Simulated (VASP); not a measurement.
## AgOs2: relaxation of cell and atoms with PBE

The system is AgOs2.

```
Ag Os
1.0
     4.09203    0.00000    0.00000
     0.00000    4.09203    0.00000
     0.00000    0.00000    5.89095
Ag Os
2 4
Direct
  0.00000 0.00000 0.00000
  0.50000 0.50000 0.50000
  0.00000 0.50000 0.20300
  0.00000 0.50000 0.70300
  0.50000 0.00000 0.29700
  0.50000 0.00000 0.79700
```

```yaml
Program: VASP 6.6.1
Task: relaxation of cell and atoms
Functional: PBE
Potentials_or_basis: VASP PAW PBE potentials, release 64 (Ag, Os)
Cutoff: 600 eV
k_mesh: 4 × 4 × 4
Occupations: gaussian, width 0.1 eV
Spin: no spin polarisation
Dipole_correction: no
Further_INCAR_settings: ALGO = Fast; EDIFF = 1e-06; IBRION = 2; EDIFFG = -0.04; NSW = 90; ISIF = 3
```

The relaxed volume is 18.34 Å³/atom and the relaxed cell is a = 4.750 Å, b = 4.750 Å, c = 4.876 Å, α = 90.00°, β = 90.00°, γ = 90.00°. The space group after relaxing (to 0.1 Å) is I4/mmm (No. 139). The energy gained by relaxing is 601.4 meV/atom, the ionic steps are 20 and the pressure after relaxing is 0.0 GPa. The largest force after relaxing is 0.007 eV/Å.

Forces on the atoms (eV/Å):
```
Ag   0.000  0.000  0.000
Ag   0.000  0.000  0.000
Os   0.000  0.000 -0.007
Os   0.000  0.000 -0.007
Os   0.000  0.000  0.007
Os   0.000  0.000  0.007
```

Stress tensor (GPa, compression positive):
```
 0.13  0.00  0.00
 0.00  0.13  0.00
 0.00  0.00 -0.16
```

Step by step:
```csv
step,energy change (eV),largest force (eV/Å),pressure (GPa),volume (Å³)
1,0.0000,3.6752,22.78,98.64
2,0.8827,0.6078,-25.83,135.78
3,-1.3713,1.9744,-8.89,112.57
4,-1.3784,2.0617,-7.44,111.60
5,-2.3407,0.8879,-1.52,106.67
6,-2.5308,0.0883,5.93,102.93
7,-2.5361,0.0648,4.64,103.48
8,-2.6456,0.4140,-5.02,109.03
9,-2.6504,0.3404,-3.48,107.98
10,-2.8361,0.4603,-3.43,108.51
11,-3.4197,0.7646,0.79,109.16
12,-3.4114,0.8016,2.23,109.13
13,-3.4218,0.7756,1.20,109.15
14,-3.4791,0.6194,0.26,110.80
15,-3.4795,0.6049,0.22,110.95
16,-3.5329,0.4589,-1.39,111.56
17,-3.5650,0.2302,-3.64,112.48
18,-3.5915,0.1487,-2.30,111.54
19,-3.6082,0.0197,-0.17,110.16
20,-3.6084,0.0066,0.03,110.02
```

Final structure:
```
Ag Os
1.0
     4.75002    0.00000    0.00000
     0.00000    4.75002    0.00000
     0.00000    0.00000    4.87628
Ag Os
2 4
Cartesian
  4.7500 0.0000 4.8763
  2.3750 2.3750 2.4381
  0.0000 2.3750 1.2200
  0.0000 2.3750 3.6582
  2.3750 4.7500 1.2181
  2.3750 4.7500 3.6562
```

Levels at points of the mesh, in eV from the Fermi level:
| k point | band 24 | band 25 | band 26 | band 27 | band 28 | band 29 |
| --- | --- | --- | --- | --- | --- | --- |
| (0.00, 0.00, 0.00) | 0.06 | 0.07 | 0.07 | 0.19 | 1.19 | 1.47 |
| (0.50, 0.00, 0.00) | -1.56 | -0.64 | -0.64 | 0.87 | 0.87 | 1.37 |
| (0.50, 0.50, 0.00) | -0.62 | 0.36 | 0.37 | 0.58 | 0.58 | 1.08 |
| (0.00, 0.00, 0.50) | -1.70 | -1.66 | -1.66 | -1.66 | -1.66 | -0.05 |
| (0.50, 0.00, 0.50) | -1.73 | -1.41 | -1.41 | -1.31 | -1.31 | -0.62 |
| (0.50, 0.50, 0.50) | -1.40 | -0.53 | -0.53 | -0.53 | -0.53 | -0.03 |

Run time: 27 min on 1 thread of AMD EPYC 7R13 Processor (Zen 3), on a shared host, peak memory 0.26 GiB.

Caveat: the k points lie up to 0.33 Å⁻¹ apart in the final cell; the highest band isn't always empty, so the run may have too few bands; a cell axis changed by over 15 % at a fixed basis, so the end point is rough; spin-orbit coupling is left out, which moves the levels of the heavy elements.

A closer look at the VASP input:

The output of the VASP run above holds a warning:

```
Your highest band is occupied at some k-points! Unless you are
performing a calculation for an insulator or semiconductor, without
unoccupied bands, you have included TOO FEW BANDS!! Please increase
the parameter NBANDS in file INCAR to ensure that the highest band
is unoccupied at all k-points. It is always recommended to include
a few unoccupied bands to accelerate the convergence of
molecular-dynamics runs (even for insulators or semiconductors),
since the presence of unoccupied bands improves wavefunction
prediction and helps to suppress 'band-crossings'.
```

With 32 bands the highest one wasn't always empty. A run without an empty band can't tell whether further states should be occupied, and if they should, its results are off.

The run was repeated with this line in the INCAR, and nothing else changed:

```
NBANDS = 45
```

The warning no longer appears.

|  | first run | second run |
| --- | --- | --- |
| relaxed volume per atom (Å³) | 18.34 | 18.34 |
| relaxed length of the first cell vector (Å) | 4.750 | 4.751 |
| relaxed length of the third cell vector (Å) | 4.876 | 4.876 |

Here the values hardly move, which could only be known by checking.

Both runs used VASP 6.6.1, the later one in a build with local bug fixes. The second took 20 min on one core of an Intel Xeon Platinum 8375C, on a shared host.

Command line:

```sh
cat potpaw_PBE.64/Ag/POTCAR potpaw_PBE.64/Os/POTCAR > POTCAR
mpirun -np 1 vasp_std > vasp.out
```
